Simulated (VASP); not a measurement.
**Vibrations of MgB2 at several levels of theory**

How much do the zone-centre frequencies of MgB2 depend on the functional? The starting structure is a measured crystal structure from the Crystallography Open Database.

Method: Kohn-Sham DFT with plane waves and PAW; LDA, PBEsol, PBE, PBEsol + D3(BJ), r2SCAN and r2SCAN + rVV10, in VASP 6.6.1.

## Step 1: The starting structure

The structure is hexagonal, space group P6/mmm (No. 191). Conventional cell: a = 3.085 Å, b = 3.085 Å, c = 3.523 Å, α = 90.00°, β = 90.00°, γ = 120.00°. Nearest to Mg lie 12 B at 2.51 Å. B has 3 B at 1.78 Å and 6 Mg at 2.51 Å nearest. Farther neighbours are not listed.

## Step 2: Modes with LDA

LDA, the lowest rung, knows the local density alone. The cell comes from a relaxation at this level, not shown (27.45 Å³).

Contents of INCAR:

```
SYSTEM = MgB2
PREC = Accurate
ENCUT = 450
EDIFF = 1E-08
NELM = 100
ISMEAR = 0
SIGMA = 0.05
LREAL = .FALSE.
ALGO = Normal
GGA = CA
NBANDS = 10
LORBIT = 11
LWAVE = .FALSE.
LCHARG = .FALSE.
KPAR = 4
IBRION = 8
ISIF = 2
```

Contents of POSCAR:

```
MgB2
1.0
    3.0354427865      0.0000000000      0.0000000000
   -1.5177213933      2.6287705649      0.0000000000
    0.0000000000      0.0000000000      3.4395199472
Mg B
1 2
Direct
    0.0000000000      0.0000000000      0.0000000000
    0.6666666667      0.3333333333      0.5000000000
    0.3333333333      0.6666666667      0.5000000000
```

Contents of KPOINTS:

```
Automatic mesh
0
Gamma
12 12 10
0 0 0
```

The projector-augmented-wave data sets are Mg and B (LDA family, release 64).

Run with:

```console
$ mpirun -np 4 vasp_std
```

The log of the run:

```text
[banner, memory and clock lines left out]
running    4 mpi-ranks, on    1 nodes
 distrk:  each k-point on    1 cores,    4 groups
 distr:  one band on    1 cores,    1 groups

 POSCAR found type information on POSCAR MgB
 POSCAR found :  2 types and       3 ions
 LDA part: xc-table for (Slater(with rela. corr.)+CA(PZ))
 , standard interpolation
 POSCAR, INCAR and KPOINTS ok, starting setup
 FFT: planning ... GRIDC
 FFT: planning ... GRID_SOFT
 FFT: planning ... GRID
 WAVECAR not read
 entering main loop
       N       E                     dE             d eps       ncg     rms          rms(c)
DAV:   1    -0.778791032659E+00   -0.77879E+00   -0.35807E+03  2544   0.597E+02
DAV:   2    -0.188140869817E+02   -0.18035E+02   -0.17010E+02  3028   0.103E+02
DAV:   3    -0.192209368062E+02   -0.40685E+00   -0.40585E+00  2982   0.129E+01
DAV:   4    -0.192217514332E+02   -0.81463E-03   -0.81457E-03  2928   0.595E-01
DAV:   5    -0.192217533921E+02   -0.19588E-05   -0.19587E-05  2792   0.281E-02    0.535E+00
DAV:   6    -0.175771084281E+02    0.16446E+01   -0.22634E+00  2520   0.742E+00    0.243E+00
DAV:   7    -0.172979298849E+02    0.27918E+00   -0.12342E+00  2562   0.545E+00    0.704E-01
DAV:   8    -0.172951880854E+02    0.27418E-02   -0.15105E-01  2502   0.216E+00    0.391E-01
DAV:   9    -0.172863962803E+02    0.87918E-02   -0.21838E-02  2500   0.724E-01    0.592E-02
DAV:  10    -0.172863031431E+02    0.93137E-04   -0.11824E-03  2932   0.205E-01    0.212E-02
DAV:  11    -0.172863014363E+02    0.17069E-05   -0.74226E-05  2566   0.500E-02    0.810E-03
DAV:  12    -0.172862964579E+02    0.49784E-05   -0.20611E-05  2552   0.222E-02    0.864E-04
DAV:  13    -0.172862964582E+02   -0.29394E-09   -0.22608E-07  2794   0.383E-03    0.533E-04
DAV:  14    -0.172862964440E+02    0.14197E-07   -0.49682E-08  2580   0.115E-03    0.395E-05
DAV:  15    -0.172862964448E+02   -0.83287E-09   -0.10191E-09  1438   0.240E-04
   1 F= -.17286296E+02 E0= -.17286115E+02  d E =-.363435E-03
 Linear response reoptimize wavefunctions to high precision
DAV:   1    -0.172862964448E+02    0.29956E-10   -0.20079E-10  1582   0.830E-05
 Linear response DOF=           4
 Linear response progress:
  Degree of freedom:   1/  4
       N       E                     dE             d eps       ncg     rms          rms(c)
RMM:   1    -0.212038322996E-02   -0.21204E-02   -0.24001E-03 10480   0.350E-01
RMM:   2    -0.195005024667E-02    0.17033E-03   -0.84142E-05  8193   0.615E-02    0.282E-02
RMM:   3    -0.193931096394E-02    0.10739E-04   -0.80153E-06  8451   0.167E-02    0.157E-02
RMM:   4    -0.194742635012E-02   -0.81154E-05   -0.84057E-06  8285   0.165E-02    0.248E-03
RMM:   5    -0.194733751992E-02    0.88830E-07   -0.78006E-08  8568   0.207E-03    0.120E-04
RMM:   6    -0.194739605793E-02   -0.58538E-07   -0.68963E-10  8691   0.119E-04    0.690E-05
RMM:   7    -0.194743868387E-02   -0.42626E-07   -0.41586E-10  8882   0.562E-05    0.519E-06
RMM:   8    -0.194748197176E-02   -0.43288E-07   -0.69000E-10  9011   0.153E-05    0.262E-06
RMM:   9    -0.194746864789E-02    0.13324E-07   -0.42880E-10  8042   0.940E-06    0.204E-07
RMM:  10    -0.194745510485E-02    0.13543E-07   -0.32879E-10  5407   0.703E-06    0.381E-08
 first order change of Fermi-energy   0.27169E-04
 force on displaced ion       1 direction 1 :  -5.312  -0.000   0.000
 Linear response progress:
  Degree of freedom:   2/  4
       N       E                     dE             d eps       ncg     rms          rms(c)
RMM:   1    -0.351356875709E-02   -0.35136E-02    0.12040E-02  4636   0.558E-01
RMM:   2    -0.346439104139E-02    0.49178E-04   -0.96349E-05  3628   0.693E-02    0.595E-02
RMM:   3    -0.334086587266E-02    0.12353E-03   -0.11401E-04  3574   0.552E-02    0.248E-02
RMM:   4    -0.336011024509E-02   -0.19244E-04   -0.41237E-05  3610   0.326E-02    0.455E-03
RMM:   5    -0.335945701479E-02    0.65323E-06   -0.18582E-07  3714   0.349E-03    0.202E-04
RMM:   6    -0.335965141376E-02   -0.19440E-06   -0.16863E-09  3725   0.238E-04    0.105E-04
RMM:   7    -0.335971053888E-02   -0.59125E-07   -0.45695E-10  3783   0.905E-05    0.917E-06
RMM:   8    -0.335973011989E-02   -0.19581E-07   -0.30062E-10  3888   0.218E-05    0.360E-06
RMM:   9    -0.335970937582E-02    0.20744E-07   -0.25490E-10  3664   0.103E-05    0.147E-07
RMM:  10    -0.335972140770E-02   -0.12032E-07   -0.20107E-10  2408   0.701E-06    0.663E-08
 first order change of Fermi-energy   0.11786E-03
 force on displaced ion       1 direction 3 :   0.000  -0.000  -7.540
 Linear response progress:
  Degree of freedom:   3/  4
       N       E                     dE             d eps       ncg     rms          rms(c)
RMM:   1    -0.476724428425E-01   -0.47672E-01    0.25769E-03 20067   0.118E+00
RMM:   2    -0.457187504511E-01    0.19537E-02   -0.76265E-04 14082   0.205E-01    0.189E-01
RMM:   3    -0.455227815980E-01    0.19597E-03   -0.58123E-04 13791   0.139E-01    0.924E-02
RMM:   4    -0.462118185293E-01   -0.68904E-03   -0.44592E-04 13922   0.119E-01    0.116E-02
RMM:   5    -0.462259278953E-01   -0.14109E-04   -0.13488E-06 14967   0.102E-02    0.964E-04
RMM:   6    -0.462283297825E-01   -0.24019E-05   -0.69064E-08 15077   0.868E-04    0.412E-04
RMM:   7    -0.462266875911E-01    0.16422E-05   -0.30838E-08 15811   0.418E-04    0.565E-05
RMM:   8    -0.462271544545E-01   -0.46686E-06   -0.24615E-08 15931   0.958E-05    0.242E-05
RMM:   9    -0.462268917469E-01    0.26271E-06    0.10580E-08 15966   0.593E-05    0.151E-06
RMM:  10    -0.462268709480E-01    0.20799E-07    0.53735E-10 15786   0.276E-05    0.554E-07
RMM:  11    -0.462268698293E-01    0.11188E-08    0.10206E-09 11914   0.245E-05    0.795E-08
 first order change of Fermi-energy  -0.39653E-04
 force on displaced ion       2 direction 1 : -12.268  -0.003   0.000
 Linear response progress:
  Degree of freedom:   4/  4
       N       E                     dE             d eps       ncg     rms          rms(c)
RMM:   1    -0.420678496677E-01   -0.42068E-01    0.42297E-02  6733   0.111E+00
RMM:   2    -0.424615003214E-01   -0.39365E-03   -0.34443E-04  5072   0.126E-01    0.134E-01
RMM:   3    -0.422233548306E-01    0.23815E-03   -0.42087E-04  4876   0.117E-01    0.599E-02
RMM:   4    -0.425571249179E-01   -0.33377E-03   -0.20789E-04  5040   0.778E-02    0.131E-02
RMM:   5    -0.425643548864E-01   -0.72300E-05   -0.32008E-06  5337   0.116E-02    0.174E-03
RMM:   6    -0.425663768407E-01   -0.20220E-05   -0.66912E-08  5454   0.153E-03    0.820E-04
RMM:   7    -0.425606155140E-01    0.57613E-05   -0.66382E-09  5251   0.537E-04    0.316E-05
RMM:   8    -0.425608432171E-01   -0.22770E-06   -0.15978E-09  5751   0.618E-05    0.152E-05
RMM:   9    -0.425608357270E-01    0.74902E-08   -0.27147E-09  5716   0.289E-05    0.731E-07
 first order change of Fermi-energy   0.33760E-04
 force on displaced ion       2 direction 3 :  -0.000   0.000 -11.887
 Linear response finished
```

It took 75 s on 4 MPI ranks of AMD EPYC 7R43, shared host; peak memory 1.3 GiB; 4.9 min of CPU time.

Lines that name or quote the potential files are left out of all logs, and their timing lines are given in words.

From OUTCAR (step 2):

```text
ion  position               nearest neighbor table
   1  0.000  0.000  0.000-   2 2.46   3 2.46   2 2.46   3 2.46   2 2.46   2 2.46   3 2.46   3 2.46
                             2 2.46   2 2.46   3 2.46   3 2.46
   2  0.667  0.333  0.500-   3 1.75   3 1.75   3 1.75   1 2.46   1 2.46   1 2.46   1 2.46   1 2.46
                             1 2.46
   3  0.333  0.667  0.500-   2 1.75   2 1.75   2 1.75   1 2.46   1 2.46   1 2.46   1 2.46   1 2.46
                             1 2.46

  LATTYP: Found a hexagonal cell.
 ALAT       =     3.0354427865
 C/A-ratio  =     1.1331196761

 Subroutine GETGRP returns: Found 24 space group operations
 (whereof 24 operations were pure point group operations)

The static configuration has the point symmetry D_6h.

 Found    114 irreducible k-points:

   k-points           NKPTS =    114   k-points in BZ     NKDIM =    114   number of bands    NBANDS=     10

   dimension x,y,z NGX =    24 NGY =   24 NGZ =   24
   dimension x,y,z NGXF=    48 NGYF=   48 NGZF=   48

   ENCUT  =  450.0 eV  33.07 Ry    5.75 a.u.   5.25  5.25  5.95*2*pi/ulx,y,z

   NELECT =       8.0000    total number of electrons

 k-points in reciprocal lattice and weights: Automatic mesh
   0.00000000  0.00000000  0.00000000       0.001
   0.08333333 -0.00000000  0.00000000       0.004
   0.16666667  0.00000000  0.00000000       0.004
   0.25000000  0.00000000  0.00000000       0.004
   0.33333333 -0.00000000  0.00000000       0.004
   0.41666667  0.00000000  0.00000000       0.004
   0.50000000  0.00000000  0.00000000       0.002
   0.08333333  0.08333333  0.00000000       0.004
   0.16666667  0.08333333  0.00000000       0.008
[...]
0.33333333  0.25000000  0.50000000       0.008
   0.33333333  0.33333333  0.50000000       0.001

 average (electrostatic) potential at core
       1 -35.2084       2 -30.8819       3 -30.8819

  Total       -0.0002371     -0.0002371      0.0004109      0.0000000      0.0000000      0.0000000
  in kB       -0.0138417     -0.0138417      0.0239866      0.0000000      0.0000000      0.0000000
  external PRESSURE =      -0.0012322 kB  Pullay stress =       0.0000000 kB

  energy-cutoff  :      450.00
  volume of cell :       27.45
      direct lattice vectors                 reciprocal lattice vectors
     3.035442786  0.000000000  0.000000000     0.329441228  0.190202982  0.000000000
    -1.517721393  2.628770565  0.000000000     0.000000000  0.380405964  0.000000000
     0.000000000  0.000000000  3.439519947     0.000000000  0.000000000  0.290738247

 POSITION                                       TOTAL-FORCE (eV/Angst)
 -----------------------------------------------------------------------------------
      0.00000      0.00000      0.00000         0.000000      0.000000      0.000000
      1.51772      0.87626      1.71976         0.000000      0.000000      0.000000
     -0.00000      1.75251      1.71976        -0.000000     -0.000000      0.000000
 -----------------------------------------------------------------------------------
    total drift:                                0.000000     -0.000000      0.000000

 Eigenvectors and eigenvalues of the dynamical matrix
 ----------------------------------------------------

   1 f  =   22.243615 THz   139.760758 2PiTHz  741.967147 cm-1    91.992160 meV
             X         Y         Z           dx          dy          dz
      0.000000  0.000000  0.000000     0.000000   -0.000000    0.000000
      1.517721  0.876257  1.719760    -0.249764    0.661527   -0.000000
     -0.000000  1.752514  1.719760     0.249764   -0.661527    0.000000

   2 f  =   22.243615 THz   139.760758 2PiTHz  741.967147 cm-1    91.992160 meV
             X         Y         Z           dx          dy          dz
      0.000000  0.000000  0.000000     0.000000   -0.000000   -0.000000
      1.517721  0.876257  1.719760     0.661527    0.249764    0.000000
     -0.000000  1.752514  1.719760    -0.661527   -0.249764   -0.000000

   3 f  =   21.265228 THz   133.613369 2PiTHz  709.331660 cm-1    87.945878 meV
             X         Y         Z           dx          dy          dz
      0.000000  0.000000  0.000000    -0.000000    0.000000    0.000000
      1.517721  0.876257  1.719760     0.000000   -0.000000   -0.707107
     -0.000000  1.752514  1.719760    -0.000000    0.000000    0.707107

   4 f  =   12.690762 THz    79.738412 2PiTHz  423.318269 cm-1    52.484753 meV
             X         Y         Z           dx          dy          dz
      0.000000  0.000000  0.000000    -0.000000   -0.000000    0.686099
      1.517721  0.876257  1.719760     0.000000    0.000000   -0.514426
     -0.000000  1.752514  1.719760     0.000000    0.000000   -0.514426

   5 f  =   10.645259 THz    66.886134 2PiTHz  355.087614 cm-1    44.025233 meV
             X         Y         Z           dx          dy          dz
      0.000000  0.000000  0.000000    -0.242496    0.642274   -0.000000
      1.517721  0.876257  1.719760     0.181605   -0.480998   -0.000000
     -0.000000  1.752514  1.719760     0.181605   -0.480998    0.000000

   6 f  =   10.645259 THz    66.886134 2PiTHz  355.087614 cm-1    44.025233 meV
             X         Y         Z           dx          dy          dz
      0.000000  0.000000  0.000000     0.642274    0.242496    0.000000
      1.517721  0.876257  1.719760    -0.480998   -0.181605   -0.000000
     -0.000000  1.752514  1.719760    -0.480998   -0.181605   -0.000000

   7 f/i=    0.000753 THz     0.004729 2PiTHz    0.025108 cm-1     0.003113 meV
             X         Y         Z           dx          dy          dz
      0.000000  0.000000  0.000000    -0.000000   -0.000000   -0.727508
      1.517721  0.876257  1.719760    -0.000000   -0.000000   -0.485145
     -0.000000  1.752514  1.719760    -0.000000   -0.000000   -0.485145

   8 f/i=    0.005646 THz     0.035472 2PiTHz    0.188316 cm-1     0.023348 meV
             X         Y         Z           dx          dy          dz
      0.000000  0.000000  0.000000     0.645315    0.335035   -0.000000
      1.517721  0.876257  1.719760     0.430842    0.223685   -0.000000
     -0.000000  1.752514  1.719760     0.430842    0.223685   -0.000000

   9 f/i=    0.005646 THz     0.035472 2PiTHz    0.188316 cm-1     0.023348 meV
             X         Y         Z           dx          dy          dz
      0.000000  0.000000  0.000000     0.335035   -0.645315   -0.000000
      1.517721  0.876257  1.719760     0.223685   -0.430842   -0.000000
     -0.000000  1.752514  1.719760     0.223685   -0.430842   -0.000000

 ELASTIC MODULI CONTR FROM IONIC RELAXATION (kBar)
 Direction    XX          YY          ZZ          XY          YZ          ZX
 --------------------------------------------------------------------------------
 XX         -45.5468     45.5468     -0.0000      0.0000      0.0000      0.0000
 YY          45.5468    -45.5468      0.0000      0.0000     -0.0000     -0.0000
 ZZ          -0.0000      0.0000     -0.0000     -0.0000      0.0000      0.0000
 XY           0.0000      0.0000     -0.0000    -45.5468      0.0000      0.0000
 YZ           0.0000     -0.0000      0.0000      0.0000     -0.0000     -0.0000
 ZX           0.0000     -0.0000      0.0000      0.0000     -0.0000     -0.0000
 --------------------------------------------------------------------------------
```

Energies printed during the response cycles are not total energies of the cell.

LDA: the zone-centre modes are E2g 742.0, B1g 709.3, A2u 423.3, E1u 355.1 cm⁻¹.

## Step 3: Modes with LDA at the measured cell

A relaxation of the atoms in the fixed cell, not shown, had nothing to move.

INCAR is that of step 2.

Contents of POSCAR:

```
MgB2
1.0
    3.0850000000      0.0000000000      0.0000000000
   -1.5425000000      2.6716883707      0.0000000000
    0.0000000000      0.0000000000      3.5230000000
Mg B
1 2
Direct
    0.0000000000      0.0000000000      0.0000000000
    0.6666666667      0.3333333333      0.5000000000
    0.3333333333      0.6666666667      0.5000000000
```

KPOINTS is that of step 2.

Run with:

```console
$ mpirun -np 4 vasp_std
```

The log of the run:

```text
[... set-up lines as in an earlier step ...]
 entering main loop
       N       E                     dE             d eps       ncg     rms          rms(c)
DAV:   1    -0.167733397166E+00   -0.16773E+00   -0.36139E+03  2480   0.596E+02
DAV:   2    -0.186596320722E+02   -0.18492E+02   -0.17327E+02  3046   0.100E+02
DAV:   3    -0.190875831840E+02   -0.42795E+00   -0.42632E+00  2968   0.135E+01
DAV:   4    -0.190884604805E+02   -0.87730E-03   -0.87722E-03  2952   0.632E-01
[...]
DAV:  12    -0.172446135066E+02    0.55502E-05   -0.21831E-05  2578   0.223E-02    0.649E-04
DAV:  13    -0.172446135264E+02   -0.19802E-07   -0.24779E-07  2820   0.395E-03    0.459E-04
DAV:  14    -0.172446135182E+02    0.82760E-08   -0.22262E-08  2490   0.786E-04
   1 F= -.17244614E+02 E0= -.17244429E+02  d E =-.369249E-03
 Linear response reoptimize wavefunctions to high precision
DAV:   1    -0.172446135182E+02   -0.43201E-11   -0.40445E-10  1822   0.156E-04
 Linear response DOF=           4
 Linear response progress:
  Degree of freedom:   1/  4
[...]
RMM:  11    -0.452401038625E-01    0.51675E-08    0.17847E-10 12436   0.358E-05    0.989E-08
 first order change of Fermi-energy  -0.30903E-04
 force on displaced ion       2 direction 1 : -10.441  -0.003   0.000
 Linear response progress:
  Degree of freedom:   4/  4
       N       E                     dE             d eps       ncg     rms          rms(c)
RMM:   1    -0.412263755087E-01   -0.41226E-01    0.41710E-02  6718   0.110E+00
RMM:   2    -0.416381858576E-01   -0.41181E-03   -0.34890E-04  5063   0.123E-01    0.128E-01
RMM:   3    -0.414456730847E-01    0.19251E-03   -0.39598E-04  4864   0.111E-01    0.578E-02
RMM:   4    -0.417597297193E-01   -0.31406E-03   -0.19160E-04  5079   0.733E-02    0.133E-02
RMM:   5    -0.417638881456E-01   -0.41584E-05   -0.29240E-06  5342   0.110E-02    0.174E-03
RMM:   6    -0.417648318983E-01   -0.94375E-06   -0.64253E-08  5494   0.149E-03    0.777E-04
RMM:   7    -0.417590046207E-01    0.58273E-05   -0.84741E-09  5247   0.535E-04    0.345E-05
RMM:   8    -0.417592567777E-01   -0.25216E-06   -0.37094E-09  5782   0.734E-05    0.150E-05
RMM:   9    -0.417592550591E-01    0.17186E-08   -0.42446E-09  5747   0.388E-05    0.842E-07
 first order change of Fermi-energy   0.97345E-04
 force on displaced ion       2 direction 3 :   0.000   0.000 -10.827
 Linear response finished
```

Wall time 77 s (4 MPI ranks); peak memory 1.4 GiB; 5 min of CPU time.

OUTCAR, selected parts (step 3):

```text
  Total       -1.5362216     -1.5362216     -1.3694835     -0.0000000     -0.0000000      0.0000000
  in kB      -84.7638830    -84.7638830    -75.5637966     -0.0000000     -0.0000000      0.0000000
  external PRESSURE =     -81.6971875 kB  Pullay stress =       0.0000000 kB

 POSITION                                       TOTAL-FORCE (eV/Angst)
 -----------------------------------------------------------------------------------
      0.00000      0.00000      0.00000         0.000000      0.000000      0.000000
      1.54250      0.89056      1.76150         0.000000      0.000000     -0.000000
     -0.00000      1.78113      1.76150        -0.000000      0.000000      0.000000
 -----------------------------------------------------------------------------------
    total drift:                                0.000000     -0.000000      0.000000

[... 1 part as in an earlier step ...]

[... 1 further part left out ...]
```

With LDA at the measured cell the modes are E2g 686.0, B1g 685.8, A2u 374.8, E1u 321.3 cm⁻¹; the largest shift is -56.0 cm⁻¹, in E2g, from LDA.

## Rerun: too coarse a k mesh for the modes

The reference modes, of the phonon run in step 2, come from a 12×12×10 mesh. Force constants can need a much denser mesh than the energy does, above all for a soft mode, which is a small difference of large terms, or where a displacement moves states near the Fermi level. VASP doesn't warn of that.

Below, "first run" is the phonon run in step 2. The reruns have denser meshes. Changes from the first run's INCAR to the rerun's:

```diff
-KPAR = 4
```

The rerun's KPOINTS:

```
Automatic mesh
0
Gamma
36 36 28
0 0 0
```

KPAR sets how the ranks divide the work, and VASP may round the number of bands up to suit it. The runs side by side (optical modes are numbered from each first run's own lowest and followed by their patterns; imaginary ones are negative):

| run | k mesh | optical mode 1 (cm⁻¹) | optical mode 4 (cm⁻¹) | optical mode 5 (cm⁻¹) | wall time |
| --- | --- | --- | --- | --- | --- |
| first run | 12×12×10 | 355.1 | 709.3 | 742.0 | 75 s on 4 ranks |
| the same again | 12×12×10 | 355.1 | 709.3 | 742.0 | 50 s on 4 ranks |
| test | 16×16×12 | 353.4 | 710.7 | 661.2 | 1.7 min on 4 ranks |
| test | 20×20×16 | 353.7 | 711.4 | 529.9 | 2.9 min on 4 ranks |
| test | 24×24×20 | 353.7 | 711.4 | 660.1 | 6.1 min on 4 ranks |
| test | 30×30×24 | 353.5 | 711.5 | 613.2 | 8.5 min on 8 ranks |
| rerun | 36×36×28 | 353.6 | 712.0 | 593.9 | 23 min on 8 ranks |

The series hasn't fully settled: over its last three rows optical mode 5 still varies by 66.2 cm⁻¹, so the rerun is uncertain by about that much. The first run was on 4 MPI ranks of AMD EPYC 7R43 (Zen 3), shared host. The later ones used another build of VASP 6.6.1, on AMD EPYC (Zen 3 and Zen 4) in virtual machines on shared hosts, so their times compare only roughly.

The following had the same fault, and got the rerun's setting too:

| run | quantity | first | rerun | wall time of the rerun |
| --- | --- | --- | --- | --- |
| LDA phonon run, POSCAR's first vector 3.085 Å (step 3) | optical mode 5 (cm⁻¹) | 686.0 | 502.3 | 26 min on 8 ranks |

Optical mode 5 goes from 742.0 to 593.9 cm⁻¹ (-20.0 %). The rerun is the best estimate, in place of the reference's values. Runs above that weren't repeated still carry their own mesh's error, and shouldn't be taken as converged.

(Continued in part 2 of 3.)

[Lines on the potential files, build, host, timing and source positions are cut from VASP's logs without a mark.]

[Logs are printed without paths, hosts, clocks, repeated set-up lines and the standing remarks that a program may print on its own settings, such as how far it seeks lower states.]

[Hosts, paths, dates, database ids (printed as entryN), source tags and the programs' standing remarks are cut or masked in the printed files.]
